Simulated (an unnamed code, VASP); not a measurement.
# Si10SbH (Si(111)-(1x1)-Sb, top site, H below): VASP beside the unnamed code, part 2 of 3

Wanted: the spread between two codes on one cell, functional and k mesh. Of the first pair: The cell is taken from a series of runs on this material, whose earlier steps may have relaxed, scaled, displaced or heated it; both programs get it as it stands.

VASP 6.6.1 and the unnamed code.

So far: Starting point; VASP: single point, PBEsol, pair 1.

**3. The unnamed code: single point, PBEsol, pair 1**

Level of this step: the unnamed code beside VASP: Kohn-Sham DFT, plane waves, PBEsol (unnamed code).

The unnamed code runs on its default PAW (the set named soft_2) files.

The same cell, functional, mesh and smearing now go to the unnamed code, which takes its cutoff from its data sets.

The input, input.yaml:

```yaml
crystal:
  lattice:
    - [3.8395898233, 0.0, 0.0]
    - [-1.9197949117, 3.3251823271, 0.0]
    - [0.0, 0.0, 35.3238008372]
  atoms:
    - { symbol: H, position: [0.0, 0.0, 0.2545809706] }
    - { symbol: Si, position: [0.0, 0.0, 0.2972500057] }
    - { symbol: Si, position: [0.6666666667, 0.3333333333, 0.3194376801] }
    - { symbol: Si, position: [0.6666666667, 0.3333333333, 0.3860007032] }
    - { symbol: Si, position: [0.3333333333, 0.6666666667, 0.4081883775] }
    - { symbol: Si, position: [0.3333333333, 0.6666666667, 0.4747614562] }
    - { symbol: Si, position: [0.0, 0.0, 0.4970095477] }
    - { symbol: Si, position: [0.0, 0.0, 0.563594129] }
    - { symbol: Si, position: [0.6666666667, 0.3333333333, 0.5858239693] }
    - { symbol: Si, position: [0.6666666667, 0.3333333333, 0.6525295885] }
    - { symbol: Si, position: [0.3333333333, 0.6666666667, 0.675210759] }
    - { symbol: Sb, position: [0.3333333333, 0.6666666667, 0.7476065872] }
kpoints:
  mp_grid: { grid: [12, 12, 1] }
  band_path:
    path: [[0, 0, 0], [0.5, 0, 0], [0.33333333, 0.33333333, 0], [0, 0, 0]]
    npoints: 24
hamiltonian:
  xc: pbesol
scf:
  occupations: { method: fermi_dirac, width: 0.05 }
  convergence: { dr2_threshold: 1.0e-09 }
efield:
  axis: 3
  dipole_correction: true
  ramp_position: 0.97
  ramp_width: 0.06
output:
  fatbands: true
  dos: { projected: true, e_range: [-8, 5] }
  write_potential: true
  write_density: true
  volumetric_format: npy
  elf: true
```

Started as:

```bash
dft run input.yaml --threads 4 --pin off --max-ram 6144MiB --backend cpu --events-out ev --progress --plain --runs-dir out
```

Numbers of over 12 decimals in the logs are rounded to 6 here.

Log:

```text
Engine: dft, aarch64-unknown-linux-gnu
Pseudopotentials: kind: paw
Pseudopotential: H, paw, valence charge 1, recommended cutoff 420 eV (normal), H.paw
Pseudopotential: Si, paw, valence charge 4, recommended cutoff 420 eV (normal), Si.paw
Pseudopotential: Sb, paw, valence charge 15, recommended cutoff 420 eV (normal), Sb.paw
[... 19 lines left out ...]
Initial wavefunctions: pseudopotential atomic-orbital guess
Functional: x = pbesol(κ = 0.804, μ = 0.123457), c = pbesol(β = 0.046)
SCF iter   1: F=—  HF=-12637.777989 eV  |F-HF|=—  |Δ(HF+E_count)|=         —  Δρ=2.45e-3  dr2=1.19e-1  ethr=1.77e-3  p=-0.061 e·Å  D=-2.46e-2 V/Å  ΔV_dip=0.87 eV  dr2_dipole=8.22e-2  V_vac-E_F(+/−)=4.73/3.86 eV  ⟨swp⟩=10.7  Hψ=4579  notcnv=0  defer=19
efield: sawtooth ramp at fractional position 0.9700 (set: `efield.ramp_position`, or a place that a band, a saddle search or an elastic batch's reference lends), width 0.0600; the density the first Hamiltonian is built on has a dipole p = -0.061 e·Å; the dipole correction subtracts the counter field D = -2.46e-2 V/Å, which shifts the + side's vacuum level by +0.87 eV against the − side's; the planar-averaged density in the ramp window peaks in size at 3.2e-6 e/Å³
preconditioner: auto → LDOS  [metal: Δε(μ)=0.114 eV  Ē_g=7.737 eV  σ=0.050 eV  W_gap=0.48  n_scr=50 (ndim 8)  ℏωp=11.9 eV  f_vac=0.429  D(μ)=1.32/eV (n_scr^D=8)  β→1.0]
SCF iter   2: F=—  HF=-12638.583343 eV  |F-HF|=—  |Δ(HF+E_count)|=   8.05e-1  Δρ=9.46e-3  dr2=2.38e1  ethr=2.13e-4  p=0.221 e·Å  D=8.86e-2 V/Å  ΔV_dip=-3.13 eV  dr2_dipole=2.09e1  V_vac-E_F(+/−)=3.72/6.85 eV  ⟨swp⟩=5.2  Hψ=1940  notcnv=0  defer=75  recentre
SCF iter   3: F=—  HF=-12637.770769 eV  |F-HF|=—  |Δ(HF+E_count)|=   8.13e-1  Δρ=2.04e-3  dr2=9.34e-2  ethr=2.13e-4  p=-0.052 e·Å  D=-2.07e-2 V/Å  ΔV_dip=0.73 eV  dr2_dipole=7.21e-2  V_vac-E_F(+/−)=4.69/3.96 eV  ⟨swp⟩=3.9  Hψ=1949  notcnv=0  defer=70
SCF iter   4: F=—  HF=-12637.768404 eV  |F-HF|=—  |Δ(HF+E_count)|=   2.37e-3  Δρ=1.46e-3  dr2=7.53e-2  ethr=1.67e-4  p=-0.042 e·Å  D=-1.70e-2 V/Å  ΔV_dip=0.60 eV  dr2_dipole=4.76e-2  V_vac-E_F(+/−)=4.62/4.02 eV  ⟨swp⟩=1.3  Hψ=824  notcnv=0  defer=69
[... 3 lines left out ...]
SCF iter   8: F=—  HF=-12637.755516 eV  |F-HF|=—  |Δ(HF+E_count)|=   1.31e-4  Δρ=1.04e-4  dr2=1.50e-3  ethr=4.55e-6  p=-0.001 e·Å  D=-3.21e-4 V/Å  ΔV_dip=0.01 eV  dr2_dipole=1.06e-3  V_vac-E_F(+/−)=4.54/4.53 eV  ⟨swp⟩=1.3  Hψ=794  notcnv=0  defer=71
SCF iter   9: F=—  HF=-12637.755426 eV  |F-HF|=—  |Δ(HF+E_count)|=   9.05e-5  Δρ=7.05e-5  dr2=7.24e-4  ethr=2.67e-6  p=-0.000 e·Å  D=-1.62e-4 V/Å  ΔV_dip=0.01 eV  dr2_dipole=6.15e-4  V_vac-E_F(+/−)=4.55/4.54 eV  ⟨swp⟩=1.1  Hψ=680  notcnv=0  defer=71
SCF iter  10: F=—  HF=-12637.755341 eV  |F-HF|=—  |Δ(HF+E_count)|=   8.44e-5  Δρ=3.31e-5  dr2=2.02e-5  ethr=1.29e-6  p=0.002 e·Å  D=9.26e-4 V/Å  ΔV_dip=-0.03 eV  dr2_dipole=7.31e-6  V_vac-E_F(+/−)=4.55/4.59 eV  ⟨swp⟩=1.5  Hψ=744  notcnv=0  defer=74
SCF iter  11: F=—  HF=-12637.755343 eV  |F-HF|=—  |Δ(HF+E_count)|=   2.02e-6  Δρ=1.18e-5  dr2=2.61e-6  ethr=3.61e-8  p=0.002 e·Å  D=8.66e-4 V/Å  ΔV_dip=-0.03 eV  dr2_dipole=4.96e-7  V_vac-E_F(+/−)=4.55/4.58 eV  ⟨swp⟩=1.9  Hψ=982  notcnv=0  defer=74
SCF iter  12: F=—  HF=-12637.755374 eV  |F-HF|=—  |Δ(HF+E_count)|=   3.10e-5  Δρ=6.59e-6  dr2=9.94e-7  ethr=4.66e-9  p=0.002 e·Å  D=8.87e-4 V/Å  ΔV_dip=-0.03 eV  dr2_dipole=1.29e-7  V_vac-E_F(+/−)=4.55/4.58 eV  ⟨swp⟩=2.1  Hψ=954  notcnv=0  defer=79
SCF iter  13: F=—  HF=-12637.755374 eV  |F-HF|=—  |Δ(HF+E_count)|=   6.84e-9  Δρ=2.97e-6  dr2=2.21e-7  ethr=1.78e-9  p=0.002 e·Å  D=8.96e-4 V/Å  ΔV_dip=-0.03 eV  dr2_dipole=4.63e-8  V_vac-E_F(+/−)=4.55/4.58 eV  ⟨swp⟩=2.0  Hψ=912  notcnv=0  defer=79
SCF iter  14: F=—  HF=-12637.755374 eV  |F-HF|=—  |Δ(HF+E_count)|=   5.75e-9  Δρ=1.81e-6  dr2=3.41e-8  ethr=3.95e-10  p=0.002 e·Å  D=9.24e-4 V/Å  ΔV_dip=-0.03 eV  dr2_dipole=3.19e-9  V_vac-E_F(+/−)=4.55/4.58 eV  ⟨swp⟩=2.0  Hψ=886  notcnv=0  defer=79
SCF iter  15: F=—  HF=-12637.755374 eV  |F-HF|=—  |Δ(HF+E_count)|=   1.34e-8  Δρ=8.54e-7  dr2=3.92e-9  ethr=6.08e-11  p=0.002 e·Å  D=9.21e-4 V/Å  ΔV_dip=-0.03 eV  dr2_dipole=6.40e-11  V_vac-E_F(+/−)=4.55/4.58 eV  ⟨swp⟩=2.1  Hψ=918  notcnv=0  defer=79
SCF iter  16: F=-12637.755375 eV  HF=-12637.755375 eV  |F-HF|=1.35e-10  |Δ(HF+E_count)|=   4.41e-9  Δρ=2.64e-7  dr2=4.93e-10  ethr=1.79e-12  p=0.002 e·Å  D=9.21e-4 V/Å  ΔV_dip=-0.03 eV  dr2_dipole=2.51e-11  V_vac-E_F(+/−)=4.55/4.58 eV  ⟨swp⟩=13.1  Hψ=3196  notcnv=0
SCF 1 converged in 16 iterations: F = -12637.755375 eV  dr2 = 4.93e-10
  greatest PAW one-centre occupation: 0.996 electrons in one spin orbital (limit 2), on the Sb atom at site 11 (counted from 0), in its partial waves of l = 2
NSCF: frozen V_eff on 73 k-points
efield: sawtooth ramp at fractional position 0.9700 (kept from the solve that this one continues, or follows in the run), width 0.0600; the density the first Hamiltonian is built on has a dipole p = 0.002 e·Å; the dipole correction subtracts the counter field D = 9.21e-4 V/Å, which shifts the + side's vacuum level by -0.03 eV against the − side's; the planar-averaged density in the ramp window peaks in size at 1.0e-6 e/Å³
WARN: The output density's exchange-correlation potential varies sharply where the density is thin. Do not read a vacuum level from v_tot or v_xc, or from such a field of the output density. On a cell that repeats whose density bears no net charge and no dipole along the vacuum's axis use v_es (v_loc + v_h of the components); under efield.dipole_correction with no amplitude use v_es + v_field, which holds any externa [...]
SCF converged after 16 iterations
Free energy (F): -12637.755375 eV
Harris-Foulkes:  -12637.755375 eV  (|F-HF|=1.35e-10)
Internal energy: -12637.744456 eV  (E = F + TS)
E sigma→0 (E₀):  -12637.749915 eV
Entropy (-TS):   -0.010919 eV (-0.910 meV/atom)
Fermi energy:    1.182469 eV
Dipole field:    D = 0.000917 V/Å  (p = 0.002284 e·Å, saw-weighted, corrected)
Work function:   Φ+ = 4.5497 eV   Φ− = 4.5821 eV
Levels:          The Fermi level and band energies are counted from a zero that moves with the ramp; work functions are not
--- Per-component energies (eV) ---
  E_band       = -452.262521
  E_kinetic    = 619.273941
  E_local      = -27831.009518  (includes V_loc(G=0)·N_el)
  E_nonlocal   = 625.233809
  E_hartree    = 13612.421162
  E_xc         = -690.240115
  E_vxc        = -572.530617  (∫ρ·V_xc dr)
  E_paw        = -9488.768551  (= ΣΔE_a)
  E_vpaw       = -517.977640  (= ΣTr[D̂ρ^β])
  E_aug_tail   = -0.001127  (compensation charges beyond the density's cutoff)
  E_efield     = 0.000001  (sawtooth field / dipole correction)
  E_vefield    = -0.094143  (∫n·V_field dr)
  E_ewald      = 10514.698479
  E_core_change = 0.647464  (= ΣΔE_core)
  E_smearing   = -0.010919  (= −TS)
  E_closure    = -0.000000  (closes the sum)
  Σ components = -12637.755375   (vs F -12637.755375, Δ=0.00e0)
--- Band table (eV; the first three rows and the last of 19) ---
  k-point 0: bands = [... 24 lower, 0.8092, 1.0772, 1.0772, 2.7168, 2.9045, 3.1674, 3.4195, 3.4195, ... 8 higher]
  k-point 1: bands = [... 24 lower, 0.5255, 0.6896, 0.9786, 2.9346, 3.2274, 3.3928, 3.3964, 3.4595, ... 8 higher]
  k-point 2: bands = [... 24 lower, 0.3366, 0.3783, 0.7046, 1.8992, 2.9495, 3.1524, 3.2064, 3.3493, ... 8 higher]
  k-point 18: bands = [... 24 lower, -1.2894, -1.2277, -0.6364, -0.3622, -0.1834, 3.0290, 3.0707, 3.1798, ... 8 higher]
```

The job ended after 54 s (4 threads of Arm Neoverse V2, shared host; peak memory 1.3 GiB).

Reading the cycles: dr2 is the Hartree energy of the density residual (eV), the measure of convergence; HF is the Harris–Foulkes estimate of the energy, which meets the free energy F at convergence.

**4. Comparison**

Known differences besides the potentials themselves: the data sets hold 56 valence electrons in the unnamed code (on its default PAW (the set named soft_2) files) and 46 in VASP; the cutoff is 420 eV in the unnamed code and 400 eV in VASP; the unnamed code makes its cores anew for this functional, VASP keeps those of its PBE data sets. Total energies have different zeros and are not compared.

Compared:

```csv
quantity,unnamed code,VASP,difference
"work function, lower of the two faces (eV)",4.55,4.58,-0.03
"work function, higher of the two faces (eV)",4.58,4.76,-0.18
```

VASP's last cycles still show a density residual of 2e-02, so its state may not be settled. With vacuum in the cell, a pressure given here is an average over mostly empty space and none of the material.

**5. The unnamed code: relaxation, PBEsol**

The two programs are compared at the cell with which this relaxation starts, whose forces are those of its first step.

The structure compared here is the start of the unnamed-code relaxation; VASP solves that cell, so the two are compared at the walk's first step.

The input, input.yaml:

```yaml
crystal:
  lattice:
    - [3.83958982, 0.0, 0.0]
    - [-1.91979491, 3.32518233, 0.0]
    - [0.0, 0.0, 35.3238008372]
  atoms:
    - { symbol: H, position: [0.0, 0.0, 0.2547857192] }
    - { symbol: Si, position: [0.0, 0.0, 0.2972500057] }
    - { symbol: Si, position: [0.66666667, 0.33333333, 0.3194376801] }
    - { symbol: Si, position: [0.66666667, 0.33333333, 0.3860007032] }
    - { symbol: Si, position: [0.33333333, 0.66666667, 0.4081883775] }
    - { symbol: Si, position: [0.33333333, 0.66666667, 0.4747514006] }
    - { symbol: Si, position: [0.0, 0.0, 0.496939075] }
    - { symbol: Si, position: [0.0, 0.0, 0.5635020981] }
    - { symbol: Si, position: [0.66666667, 0.33333333, 0.5856897725] }
    - { symbol: Si, position: [0.66666667, 0.33333333, 0.6522527956] }
    - { symbol: Si, position: [0.33333333, 0.66666667, 0.67444047] }
    - { symbol: Sb, position: [0.33333333, 0.66666667, 0.7452142808] }
kpoints:
  mp_grid: { grid: [12, 12, 1] }
hamiltonian:
  xc: pbesol
scf:
  occupations: { method: fermi_dirac, width: 0.1 }
  convergence: { dr2_threshold: 1.0e-08 }
efield:
  axis: 3
  dipole_correction: true
  ramp_position: 0.97
  ramp_width: 0.06
relax:
  f_tol: 0.01
  max_steps: 60
  constraints: [{ sites: [1, 2, 3, 4] }]
output:
  write_potential: true
  write_density: true
  volumetric_format: npy
```

Log:

```text
[...]
Crystal: 12 atoms, lattice volume = 450.991 Å³
Basis set: ecut = 420 eV, 8783 PW (Γ), exchange–correlation on 54×54×480 points (8 copies of the dense FFT grid, shifted against one another)
Bands: 40, of which v1, the nominal top of the filled ones, is band 28 counted from 1 (27 counted from 0)
Symmetry: 6 space group operations
[...]
- { symbol: Si, position: [0.333333, 0.666667, 0.474761] }
    - { symbol: Si, position: [0, 0, 0.497010] }
    - { symbol: Si, position: [0, 0, 0.563594] }
    - { symbol: Si, position: [0.666667, 0.333333, 0.585824] }
    - { symbol: Si, position: [0.666667, 0.333333, 0.652530] }
    - { symbol: Si, position: [0.333333, 0.666667, 0.675211] }
    - { symbol: Sb, position: [0.333333, 0.666667, 0.747607] }
[key lines of the parts left out:]
SCF converged after 6 iterations
Free energy (F): -12637.769492 eV
Fermi energy:    1.210855 eV
Dipole field:    D = -0.000962 V/Å  (p = -0.002398 e·Å, saw-weighted, corrected)
Work function:   Φ+ = 4.5583 eV   Φ− = 4.5243 eV
```

It took 32 s on 4 threads of Arm Neoverse V2, shared host; peak memory 0.95 GiB.

**6. VASP: single point, PBEsol, start cell, pair 2**

The same cell, functional, mesh and smearing now go to VASP, with its own data sets.

The input, INCAR:

```
SYSTEM = Si10SbH
PREC = Accurate
ENCUT = 400
EDIFF = 1E-06
NELM = 120
ISMEAR = -1
SIGMA = 0.1
LREAL = .FALSE.
ALGO = Normal
GGA = PS
NBANDS = 35
LORBIT = 11
LWAVE = .FALSE.
LCHARG = .FALSE.
ISIF = 2
LDIPOL = .TRUE.
IDIPOL = 3
DIPOL = 0.5 0.5 0.486
LVHAR = .TRUE.
LASPH = .TRUE.
GGA_COMPAT = .FALSE.
NELMDL = -8
KPAR = 2
```

The input, POSCAR:

```
Si10SbH
1.0
    3.8395898200      0.0000000000      0.0000000000
   -1.9197949100      3.3251823300      0.0000000000
    0.0000000000      0.0000000000     35.3238008372
H Si Sb
1 10 1
Direct
    0.0000000000      0.0000000000      0.2547857192
    0.0000000000      0.0000000000      0.2972500057
    0.6666666667      0.3333333333      0.3194376803
    0.6666666667      0.3333333333      0.3860007043
    0.3333333333      0.6666666667      0.4081883789
    0.3333333333      0.6666666667      0.4747514028
    0.0000000000      0.0000000000      0.4969390774
    0.0000000000      0.0000000000      0.5635021014
    0.6666666667      0.3333333333      0.5856897760
    0.6666666667      0.3333333333      0.6522527999
    0.3333333333      0.6666666667      0.6744404746
    0.3333333333      0.6666666667      0.7452142854
```

The input, KPOINTS:

```
Automatic mesh
0
Gamma
12 12 1
0 0 0
```

The projector-augmented-wave data sets are H, Si and Sb (PBE family, release 64).

Started as:

```bash
mpirun -np 2 vasp_std
```

Log:

```text
[banner, memory and clock lines left out]
running    2 mpi-ranks, on    1 nodes
[...]
[... a notice as in an earlier step ...]

 LDA part: xc-table for (Slater+PW92), standard interpolation
 POSCAR, INCAR and KPOINTS ok, starting setup
[...]
entering main loop
       N       E                     dE             d eps       ncg     rms          rms(c)
DAV:   1     0.169671522920E+03    0.16967E+03   -0.13480E+04  1330   0.806E+02
DAV:   2    -0.495846943350E+02   -0.21926E+03   -0.20773E+03  1801   0.162E+02
DAV:   3    -0.654941855245E+02   -0.15909E+02   -0.15612E+02  1541   0.437E+01
DAV:   4    -0.661149026276E+02   -0.62072E+00   -0.61813E+00  2068   0.101E+01
[...]
DAV:  28    -0.644009577692E+02   -0.58874E-04   -0.44850E-04  1689   0.843E-02    0.101E-01
DAV:  29    -0.644009599912E+02   -0.22219E-05   -0.58386E-05  1652   0.295E-02    0.921E-02
DAV:  30    -0.644009593513E+02    0.63984E-06   -0.15446E-06  1241   0.598E-03
   1 F= -.64400959E+02 E0= -.64383422E+02  d E =-.350751E-01
```

From OUTCAR (step 6):

```text
  Total       -2.5203761     -2.5203762      2.0050015      0.0000000      0.0000000      0.0000000
  in kB       -8.9538171     -8.9538171      7.1229118      0.0000000      0.0000000      0.0000000
  external PRESSURE =      -3.5949075 kB  Pullay stress =       0.0000000 kB

 POSITION                                       TOTAL-FORCE (eV/Angst)
 -----------------------------------------------------------------------------------
      0.00000      0.00000      9.00000         0.000000      0.000000     -0.131028
      0.00000      0.00000     10.50000         0.000000      0.000000      0.283741
      1.91979      1.10839     11.28375        -0.000000     -0.000000     -0.129079
      1.91979      1.10839     13.63501        -0.000000      0.000000     -0.053447
     -0.00000      2.21679     14.41877         0.000000      0.000000      0.016028
     -0.00000      2.21679     16.77002        -0.000000      0.000000     -0.011015
      0.00000      0.00000     17.55378        -0.000000      0.000000      0.006979
      0.00000      0.00000     19.90504        -0.000000      0.000000     -0.009348
      1.91979      1.10839     20.68879         0.000000      0.000000     -0.047012
      1.91979      1.10839     23.04005         0.000000      0.000000     -0.143156
     -0.00000      2.21679     23.82380         0.000000     -0.000000     -0.364242
     -0.00000      2.21679     26.32380         0.000000      0.000000      0.581580
 -----------------------------------------------------------------------------------
    total drift:                               -0.000000      0.000000      0.001634

  FREE ENERGIE OF THE ION-ELECTRON SYSTEM (eV)
  ---------------------------------------------------
  free  energy   TOTEN  =       -64.4009593513 eV

  energy  without entropy=      -64.3658842475  energy(sigma->0) =      -64.38342180

[... 1 part as in an earlier step ...]

[... 2 further parts left out ...]
[key lines of the parts left out:]
E-fermi :   0.8201
```

**7. Side by side**

What differs besides the data sets and the points named for the pairs above, as far as they apply: the data sets hold 56 valence electrons in the unnamed code (on its default PAW (the set named soft_2) files) and 46 in VASP. Total energies have different zeros and are not compared.

Forces on 7 of the 12 atoms, those with the largest forces and the largest differences (eV/Å; atoms numbered as in POSCAR):

```csv
atom,"unnamed code x, y, z","VASP x, y, z"
H1,"0.000, 0.000, -0.116","0.000, 0.000, -0.131"
Si2,"0.000, 0.000, 0.282","0.000, 0.000, 0.284"
Si3,"0.000, 0.000, -0.132","0.000, 0.000, -0.129"
Si4,"0.000, 0.000, -0.055","0.000, 0.000, -0.053"
Si10,"0.000, 0.000, -0.143","0.000, 0.000, -0.143"
Si11,"0.000, 0.000, -0.309","0.000, 0.000, -0.364"
Sb12,"0.000, 0.000, 0.516","0.000, 0.000, 0.582"
```

The forces differ by 15 meV/Å r.m.s., which is 11.2 % of the r.m.s. force of 0.130 eV/Å (both taken over all components). VASP's last cycles still show a density residual of 9e-03, so its state may not be settled. With vacuum in the cell, a pressure given here is an average over mostly empty space and none of the material.

**8. What the set-up changes**

Further runs change the set-up of one program: the unnamed code's method, potentials or start, or VASP's data sets, cutoff or form of LDA. The table gives that difference for each run.

```csv
run,r.m.s. force difference (meV/Å)
as above,15
"VASP with the data sets H, Si and Sb_d_GW",2.3
```

**A fault in the set-up: the electronic cycle stopped too early**

The main run discussed here is from an earlier part, so its input isn't shown above.

The electronic cycle of VASP's single point of Si10SbH at PBEsol with SIGMA = 0.05 ended like this:

```text
DAV:  24    -0.644073264427E+02   -0.43967E-03   -0.55614E-03  1621   0.248E-01    0.215E-01
DAV:  25    -0.644073434289E+02   -0.16986E-04   -0.21615E-04  1876   0.572E-02    0.201E-01
DAV:  26    -0.644073439041E+02   -0.47524E-06   -0.85357E-06  1835   0.116E-02
```

It met EDIFF = 1e-06 eV while the density's residual, rms(c) in the last column, was still 0.02. EDIFF only tests the change in energy from one step to the next, and that can pause while the density is still moving.

The rerun has a tighter EDIFF. Changes to INCAR:

```diff
-EDIFF = 1E-06
+EDIFF = 1E-09
-NELM = 120
+NELM = 300
-KPAR = 2
+KPAR = 4
```

KPAR shares the k points among the ranks. The runs of the test:

| run | EDIFF (eV) | last rms(c) | work function, upper face (eV) | work function, lower face (eV) |
| --- | --- | --- | --- | --- |
| first run | 1e-06 | 2.0e-02 | 4.577 | 4.764 |
| the same again | 1e-06 | 2.0e-02 | 4.577 | 4.764 |
| test | 1e-08 | 2.5e-05 | 4.555 | 4.582 |
| rerun | 1e-09 | 7.9e-06 | 4.555 | 4.582 |

The last two rows agree within 0.001 eV, so these results are converged in this setting to about that. The first run was on 2 MPI ranks of AMD EPYC 7R43 (Zen 3), shared host. The new runs used another build of VASP 6.6.1, on 4 MPI ranks of AMD EPYC (Zen 3) in a virtual machine, shared host.

Other runs of this study shared this setting, and were rerun too:

| run | quantity | first | rerun |
| --- | --- | --- | --- |
| PBEsol single point, SIGMA 0.1 eV (step 6) | energy (eV) | -64.3834 | -64.3836 |
|  | largest force (eV/Å) | 0.582 | 0.584 |

The work function at the lower face goes from 4.764 to 4.582 eV (-3.8 %). The new values replace the first ones. The other numbers above are still those of the first settings.

Beside the unnamed code, whose run is unchanged (differences are the unnamed code less VASP):

| quantity | unnamed code | VASP, first | VASP, rerun | difference, first | difference, rerun |
| --- | --- | --- | --- | --- | --- |
| work function, upper face (eV), PBEsol single point, SIGMA 0.05 eV | 4.550 | 4.577 | 4.555 | -0.027 | -0.006 |
| work function, lower face (eV), PBEsol single point, SIGMA 0.05 eV | 4.582 | 4.764 | 4.582 | -0.182 | 0.000 |

The rerun lies closer to the unnamed code in every row, so VASP's set-up was at least part of the first difference there. The r.m.s. difference from the unnamed code's forces, PBEsol single point, SIGMA 0.1 eV (step 6), goes from 15 to 15 meV/Å.

(Part 2 of 3 ends here.)

[Lines on the potential files, build, host, timing and source positions are cut from VASP's logs without a mark.]

[Logs are printed without paths, hosts, clocks, repeated set-up lines and the standing remarks that a program may print on its own settings, such as how far it seeks lower states.]

[Hosts, paths, dates, database ids (printed as entryN), source tags and the programs' standing remarks are cut or masked in the printed files.]
